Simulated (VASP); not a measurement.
Set up this calculation in VASP 6.6.1, as the native input.

| Item | Value |
| --- | --- |
| Task | single point |
| Functional | LDA |
| Potentials or basis | VASP PAW LDA potentials, release 64 (Mg_sv, O) |
| Cutoff | 600 eV |
| k mesh | 9 × 9 × 8 |
| Occupations | gaussian, width 0.05 eV |
| Spin | no spin polarisation |
| Dipole correction | no |
| Further INCAR settings | ALGO = Normal; EDIFF = 1e-06; NBANDS = 15 |

The structure of MgO lies in POSCAR:

```
MgO
1.0
    2.9820912170      0.0000000000      0.0000000000
   -1.4910456085      2.5825667503      0.0000000000
    0.0000000000      0.0000000000      2.6394848000
Mg O
1 1
Direct
    0.0000000000      0.0000000000      0.0000000000
    0.3333333333      0.6666666667      0.5000000000
```

This cell differs from its parent crystal: strain +0.015 along x and y, -0.015 along z.

One way to write it, as run:

INCAR

```
SYSTEM = MgO
PREC = Accurate
ENCUT = 600
EDIFF = 1E-6
ISMEAR = 0
SIGMA = 0.05
LREAL = .False.
LASPH = .True.
NELM = 120
ALGO = Normal
ISIF = 2
LWAVE = .False.
LCHARG = .False.
NBANDS = 15
GGA_COMPAT = .False.
```

KPOINTS

```
regular mesh
0
Gamma
  9 9 8
  0 0 0
```

Potentials or basis: VASP PAW LDA potentials, release 64 (Mg_sv, O).

Run with:

```console
$ cat potpaw_LDA.64/Mg_sv/POTCAR potpaw_LDA.64/O/POTCAR > POTCAR
$ mpirun -np 1 vasp_std > vasp.out
```

It gave:

The pressure is -10.3 GPa. The band gap on the k mesh is 2.67 eV, indirect (least direct gap 3.02 eV).

Caveat: the cell differs from its parent crystal (strain +0.015 along x and y, -0.015 along z); the cutoff is under 1.25 times the usual one of these potentials, so pressure, stress and relaxed cells hold a basis-set (Pulay) error.

It took 17 s on 1 thread of Intel(R) Xeon(R) Platinum 8259CL CPU @ 2.50GHz (Skylake/Cascade Lake) (shared host), peak memory 0.13 GiB.

A closer look at the VASP input:

A setting needs another look in the VASP run above. ENCUT = 600 eV leaves little margin over the default cutoff (ENMAX) of the Mg_sv potential. An incomplete basis shows most in the stress, where it acts as a false pressure (Pulay stress), and so also in a relaxed cell. The usual choice for stresses is about 1.3 times the largest ENMAX.

So the calculation was run again with this line in the INCAR, all else as before:

```
ENCUT = 650
```

|  | first run | second run |
| --- | --- | --- |
| pressure (GPa) | -10.25 | -10.58 |
| gap on the k mesh (eV) | 2.67 | 2.67 |

With the change the pressure falls by 0.33 GPa. As far as this setting goes, the second run's values are the better ones. The other settings and the input cell are as before, and weren't tested.

Both runs used VASP 6.6.1, the later one in a build with local bug fixes that don't change this comparison. The second took 11 s on one core of an Intel Xeon 6975P-C, on a shared host.
